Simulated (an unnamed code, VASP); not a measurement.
# ZrSi2P4 (ZrSi2P4 bilayer, AA') in two plane-wave programs, part 3 of 3

One calculation is typed for both programs; each brings its own data sets. How far apart do they land? Of the first pair: The structure shown is the start of the unnamed-code relaxation below; VASP solves that cell, so the two are compared at the walk's first step.

VASP 6.6.1 and the unnamed code.

So far: The structure; the unnamed code: relaxation, r2SCAN with D4; VASP: single point, r2SCAN with D4, start cell, pair 1; Side by side.

**5. The unnamed code: relaxation, r2SCAN with D4**

Level of this step: the unnamed code beside VASP: Kohn-Sham DFT, plane waves, r2SCAN with D4 (unnamed code).

This run makes the geometry at which the two programs are then compared.

The structure compared here is the end of the unnamed-code relaxation.

input.yaml reads:

```yaml
crystal:
  lattice:
    - [3.48, 0.0, 0.0]
    - [-1.74, 3.0137684052, 0.0]
    - [0.0, 0.0, 72.9750581169]
  atoms:
    - { symbol: P, position: [0.0, 0.0, 0.3562861157] }
    - { symbol: Si, position: [0.3333333333, 0.6666666667, 0.3651170472] }
    - { symbol: P, position: [0.3333333333, 0.6666666667, 0.3940310359] }
    - { symbol: Zr, position: [0.0, 0.0, 0.4171804082] }
    - { symbol: P, position: [0.3333333333, 0.6666666667, 0.4403297805] }
    - { symbol: Si, position: [0.3333333333, 0.6666666667, 0.4692437691] }
    - { symbol: P, position: [0.0, 0.0, 0.4780747006] }
    - { symbol: P, position: [0.3333333333, 0.6666666667, 0.5219252994] }
    - { symbol: Si, position: [0.0, 0.0, 0.5307562309] }
    - { symbol: P, position: [0.0, 0.0, 0.5596702195] }
    - { symbol: Zr, position: [0.3333333333, 0.6666666667, 0.5828195918] }
    - { symbol: P, position: [0.0, 0.0, 0.6059689641] }
    - { symbol: Si, position: [0.0, 0.0, 0.6348829528] }
    - { symbol: P, position: [0.3333333333, 0.6666666667, 0.6437138843] }
  periodic: [true, true, false]
kpoints:
  mp_grid: { grid: [12, 12, 1] }
hamiltonian:
  xc: r2scan
  dispersion: d4
scf:
  occupations: { method: fermi_dirac, width: 0.05 }
  convergence: { dr2_threshold: 1.0e-09 }
relax:
  f_tol: 0.004
  max_steps: 90
  cell: {}
output:
  write_potential: true
  write_density: true
  volumetric_format: npy
```

Started as:

```console
dft run input.yaml --threads 8 --pin off --max-ram 12288MiB --backend cpu --events-out ev --progress --plain --runs-dir out
```

Some long numbers in the logs are rounded to 6 decimals here.

What it wrote:

```text
[...]
Crystal: 14 atoms, lattice volume = 765.356 Å³
Basis set: ecut = 500 eV, 19479 PW (Γ), exchange–correlation on 108×108×2160 points (64 copies of the dense FFT grid, shifted against one another)
Bands: 54, of which v1, the nominal top of the filled ones, is band 40 counted from 1 (39 counted from 0)
Symmetry: 12 space group operations
[...]
- { symbol: P, position: [0.333333, 0.666667, 0.522378] }
[...]
- { symbol: P, position: [1.894433072893176e-17, -5.0885221963063375e-17, 0.565915] }
    - { symbol: Zr, position: [0.333333, 0.666667, 0.587032] }
    - { symbol: P, position: [1.2672991041143281e-17, -5.088522196306338e-17, 0.608173] }
    - { symbol: Si, position: [1.521654688346328e-17, -5.0885221963063375e-17, 0.638726] }
    - { symbol: P, position: [0.333333, 0.666667, 0.651753] }
[key lines of the parts left out:]
SCF converged after 6 iterations
Free energy (F): -17027.336004 eV
Fermi energy:    -5.789073 eV
P = ½ c Tr σ = -0.0074 N/m
```

It took 2.5 min on 8 threads of Arm Neoverse V2, shared host; peak memory 4.9 GiB.

**6. VASP: single point, r2SCAN with D4, relaxed cell, pair 2**

The same cell, functional, mesh and smearing now go to VASP, with its own data sets.

INCAR reads:

```
SYSTEM = ZrSi2P4
PREC = Accurate
ENCUT = 440
EDIFF = 1E-06
NELM = 300
ISMEAR = -1
SIGMA = 0.05
LREAL = .FALSE.
ALGO = Normal
METAGGA = R2SCAN
IVDW = 13
VDW_S6 = 1
VDW_S8 = 0.6018749
VDW_A1 = 0.51559235
VDW_A2 = 5.77342911
LASPH = .TRUE.
NBANDS = 54
LORBIT = 11
LWAVE = .FALSE.
LCHARG = .FALSE.
ISIF = 2
LDIPOL = .TRUE.
IDIPOL = 3
DIPOL = 0.5 0.5 0.5
LVHAR = .TRUE.
GGA_COMPAT = .FALSE.
EFERMI = MIDGAP
NELMDL = -8
LMIXTAU = .TRUE.
KPAR = 4
AMIX = 0.1
BMIX = 1E-04
```

POSCAR reads:

```
ZrSi2P4
1.0
    3.6249367123      0.0000000000      0.0000000000
   -1.8124683561      3.1392872799      0.0000000000
    0.0000000000      0.0000000000     72.9750581169
P Si Zr
8 4 2
Direct
    0.0000000000      0.0000000000      0.3482473645
    0.3333333333      0.6666666667      0.3918268119
    0.3333333333      0.6666666667      0.4340849539
    0.0000000000      0.0000000000      0.4776222858
    0.3333333333      0.6666666667      0.5223777142
    0.0000000000      0.0000000000      0.5659150461
    0.0000000000      0.0000000000      0.6081731881
    0.3333333333      0.6666666667      0.6517526355
    0.3333333333      0.6666666667      0.3612740189
    0.3333333333      0.6666666667      0.4646156049
    0.0000000000      0.0000000000      0.5353843951
    0.0000000000      0.0000000000      0.6387259811
    0.0000000000      0.0000000000      0.4129681186
    0.3333333333      0.6666666667      0.5870318814
```

KPOINTS reads:

```
Automatic mesh
0
Gamma
12 12 1
0 0 0
```

The projector-augmented-wave data sets are P, Si and Zr_sv (PBE family, release 64).

Started as:

```console
mpirun -np 4 vasp_std
```

What it wrote:

```text
[banner, memory and clock lines left out]
running    4 mpi-ranks, on    1 nodes
[...]
[... a notice as in an earlier step ...]

 LDA part: xc-table for (None), standard interpolation
 [... a notice as in an earlier step ...]

 POSCAR, INCAR and KPOINTS ok, starting setup
[...]
entering main loop
       N       E                     dE             d eps       ncg     rms          rms(c)
DAV:   1     0.499124203550E+03    0.49912E+03   -0.28613E+04  2332   0.999E+02
DAV:   2    -0.112722176673E+03   -0.61185E+03   -0.59379E+03  2792   0.248E+02
DAV:   3    -0.176203453124E+03   -0.63481E+02   -0.62590E+02  2566   0.759E+01
DAV:   4    -0.182871260078E+03   -0.66678E+01   -0.66166E+01  3736   0.190E+01
[...]
DAV:  32    -0.158558336226E+03   -0.70944E-04   -0.11569E-04  2190   0.534E-02    0.451E-02
DAV:  33    -0.158558342085E+03   -0.58588E-05   -0.25569E-05  2412   0.246E-02    0.424E-02
DAV:  34    -0.158558342723E+03   -0.63824E-06   -0.96791E-06  2284   0.107E-02
   1 F= -.16012355E+03 E0= -.16012217E+03  d E =-.275578E-02
```

From OUTCAR (step 6):

```text
  Edisp (eV):   -1.56521

  Total      -0.41611    -0.41611    -0.60531    -0.00000    -0.00000     0.00000
  in kB      -0.80281    -0.80281    -1.16783    -0.00000    -0.00000     0.00000
  external pressure =       -0.92 kB  Pullay stress =        0.00 kB

 POSITION                                       TOTAL-FORCE (eV/Angst)
 -----------------------------------------------------------------------------------
      0.00000      0.00000     25.41337         0.000000     -0.000000      0.049644
     -0.00000      2.09286     28.59358         0.000000     -0.000000     -0.028023
     -0.00000      2.09286     31.67737        -0.000000     -0.000000      0.025455
      0.00000      0.00000     34.85451        -0.000000      0.000000     -0.050302
     -0.00000      2.09286     38.12054         0.000000     -0.000000      0.050302
      0.00000      0.00000     41.29768         0.000000      0.000000     -0.025455
      0.00000      0.00000     44.38147         0.000000     -0.000000      0.028023
     -0.00000      2.09286     47.56169         0.000000     -0.000000     -0.049644
     -0.00000      2.09286     26.36399        -0.000000      0.000000     -0.012275
     -0.00000      2.09286     33.90535         0.000000     -0.000000      0.012161
      0.00000      0.00000     39.06971         0.000000      0.000000     -0.012161
      0.00000      0.00000     46.61107         0.000000     -0.000000      0.012275
      0.00000      0.00000     30.13637         0.000000     -0.000000     -0.002288
     -0.00000      2.09286     42.83869        -0.000000     -0.000000      0.002288
 -----------------------------------------------------------------------------------
    total drift:                                0.000000     -0.000000      0.000065

  FREE ENERGIE OF THE ION-ELECTRON SYSTEM (eV)
  ---------------------------------------------------
  free  energy   TOTEN  =      -160.1235493764 eV

  energy  without entropy=     -160.1207935939  energy(sigma->0) =     -160.12217149

[... 1 part as in an earlier step ...]

[... 2 further parts left out ...]
[key lines of the parts left out:]
E-fermi :  -1.8323
```

**7. Differences**

Compared:

| quantity | unnamed code | VASP | difference |
| --- | --- | --- | --- |
| gap on the k mesh (eV) | 0.301 | 0.303 | -0.002 |

At this near-relaxed geometry the largest component of a force difference is 51 meV/Å. A gap on the mesh is an upper bound, since the band edges may lie between its points. VASP's last cycles still show a density residual of 4e-03, so its state may not be settled. With vacuum in the cell, a pressure given here is an average over mostly empty space and none of the material.

**8. Outcome**

```
r.m.s. force difference (single point, r2SCAN with D4, start cell, pair 1)   : 1.1 % of the r.m.s. force
r.m.s. force difference (single point, r2SCAN with D4, relaxed cell, pair 2) : 18 meV/Å
```

The r.m.s. force difference is 18 meV/Å (single point, r2SCAN with D4, relaxed cell, pair 2), beyond the 12 meV/Å picked in this series as the mark of a large difference. What causes the difference of the single point, r2SCAN with D4, relaxed cell, pair 2 pair stays open here. VASP runs on this material, other cells of it included, that failed, at least at their first try: single point, r2SCAN (not converged). Such differences can come from data sets, numerical settings and the points named under the comparisons, not from the functional's error against experiment.

[Lines on the potential files, build, host, timing and source positions are cut from VASP's logs without a mark.]

[Logs are printed without paths, hosts, clocks, repeated set-up lines and the standing remarks that a program may print on its own settings, such as how far it seeks lower states.]

[Hosts, paths, dates, database ids (printed as entryN), source tags and the programs' standing remarks are cut or masked in the printed files.]
